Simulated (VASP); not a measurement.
Wanted: the native input for a VASP 6.6.1 run.

* Task: G0W0 quasiparticle levels
* Functional: LDA
* Potentials or basis: VASP PAW LDA potentials, release 64 (Sn_d_GW, Se_GW)
* Cutoff: 500 eV
* k mesh: 6 × 6 × 2
* Occupations: gaussian, width 0.01 eV
* Spin: no spin polarisation
* Dipole correction: no
* GW scheme: G0W0
* GW iterations: 1
* Cutoff of the response function: 60
* Frequency points: 48
* Empty bands: 206
* Further INCAR settings: ALGO = EVGW0; EDIFF = 1e-08; NBANDS = 219

SnSe2:

```
Sn Se
1.0
     3.82515    0.00000    0.00000
    -1.91257    3.31268    0.00000
     0.00000    0.00000    6.22708
Sn Se
1 2
Direct
  0.00000 0.00000 0.00000
  0.33333 0.66667 0.25308
  0.66667 0.33333 0.74692
```

One way to write it, as run:

POSCAR

```
SnSe2
1.0
    3.8251493193      0.0000000000      0.0000000000
   -1.9125746596      3.3126764838      0.0000000000
    0.0000000000      0.0000000000      6.2270792392
Sn Se
1 2
Direct
    0.0000000000      0.0000000000      0.0000000000
    0.3333333333      0.6666666667      0.2530782152
    0.6666666667      0.3333333333      0.7469217848
```

INCAR.step1

```
SYSTEM = SnSe2
PREC     = Accurate       ! precision mode
ENCUT    = 500            ! plane-wave cutoff, eV
EDIFF    = 1E-8           ! SCF threshold, eV
ISMEAR   = 0              ! smearing method
SIGMA    = 0.01           ! smearing width, eV
LREAL    = .FALSE.        ! projectors in reciprocal space
LASPH    = .TRUE.         ! aspherical terms in the spheres
NELM     = 100            ! most SCF steps
ALGO     = Normal         ! electronic algorithm
LWAVE    = .TRUE.         ! write WAVECAR
LCHARG   = .FALSE.        ! write CHGCAR
```

INCAR.step2

```
SYSTEM = SnSe2
PREC     = Accurate       ! precision mode
ENCUT    = 500            ! plane-wave cutoff, eV
EDIFF    = 1E-8           ! SCF threshold, eV
ISMEAR   = 0              ! smearing method
SIGMA    = 0.01           ! smearing width, eV
LREAL    = .FALSE.        ! projectors in reciprocal space
LASPH    = .TRUE.         ! aspherical terms in the spheres
NELM     = 1              ! most SCF steps
ALGO     = Exact          ! electronic algorithm
LWAVE    = .TRUE.         ! write WAVECAR
LCHARG   = .FALSE.        ! write CHGCAR
NBANDS   = 219            ! bands
LOPTICS  = .TRUE.         ! frequency-dependent dielectric function
ISTART   = 1
```

INCAR.step3

```
SYSTEM = SnSe2
PREC     = Accurate       ! precision mode
ENCUT    = 500            ! plane-wave cutoff, eV
EDIFF    = 1E-8           ! SCF threshold, eV
ISMEAR   = 0              ! smearing method
SIGMA    = 0.01           ! smearing width, eV
LREAL    = .FALSE.        ! projectors in reciprocal space
LASPH    = .TRUE.         ! aspherical terms in the spheres
ALGO     = EVGW0          ! electronic algorithm
LWAVE    = .FALSE.        ! write WAVECAR
LCHARG   = .FALSE.        ! write CHGCAR
NELMGW   = 1            
NBANDS   = 219            ! bands
ENCUTGW  = 60.0           ! cutoff of the response function
NOMEGA   = 48             ! frequency points
PRECFOCK = Fast         
ISTART   = 1            
NBANDSGW = 21
```

KPOINTS

```
regular mesh
0
G
  6 6 2
  0 0 0
```

Potentials or basis: VASP PAW LDA potentials, release 64 (Sn_d_GW, Se_GW).

Command:

```bash
$ cat potpaw_LDA.64/Sn_d_GW/POTCAR potpaw_LDA.64/Se_GW/POTCAR > POTCAR
$ cp INCAR.step1 INCAR
$ mpirun -np 1 vasp_std > vasp.out
$ cp INCAR.step2 INCAR
$ mpirun -np 1 vasp_std > vasp.out
$ cp INCAR.step3 INCAR
$ mpirun -np 1 vasp_std > vasp.out
```

Results of the run:

```
Quasiparticle gap                                   : 1.16 eV
Least direct quasiparticle gap                      : 1.58 eV
Band gap of the starting levels on the mesh         : 0.67 eV
Least direct gap of the starting levels on the mesh : 0.92 eV
```

Caveat: the k points lie up to 0.50 Å⁻¹ apart; screening cutoff and mesh are small and nothing is extrapolated, so the quasiparticle values aren't converged; spin-orbit coupling is left out, which moves the levels of the heavy elements.

It took 24 min on 1 thread of AMD EPYC 9R45 (Zen 5), with other jobs on the host, peak memory 1.5 GiB.

Follow-up:

There is a warning in the output of the VASP run above:

```
Automatic setting of frequency mesh for GW failed. Frequency mesh
properly not suitable for determining QP energies. Consider
increasing number of kpoints.
```

The frequency grid, with NOMEGA = 48 and OMEGAMAX left to VASP, is too coarse for a Kohn–Sham gap of 0.67 eV. The warning speaks of k-points, but it appears when OMEGAMAX/NOMEGA is more than about half the Kohn–Sham gap, and a denser frequency grid ends it on the same k mesh.

The run was repeated with these lines in the INCAR, all else as before:

```
NOMEGA = 112
OMEGAMAX = 30
```

The warning no longer appears. A third run, with NOMEGA = 208, tests whether that is enough.

|  | first run | second run | third run |
| --- | --- | --- | --- |
| quasiparticle gap (eV) | 1.16 | 1.16 | 1.14 |
| least direct quasiparticle gap (eV) | 1.58 | 1.58 | 1.56 |

Here the coarse grid did little harm: the three values of the gap lie within 0.02 eV, and those of the direct gap within 0.02 eV. That could only be known by checking. The k mesh, the bands and the response cutoff are unchanged, so this says nothing about their convergence.

All runs used VASP 6.6.1, the later ones in a build with local bug fixes that don't change this comparison. The second took 17 min on one core of an Intel Xeon 6975P-C, on a shared host.
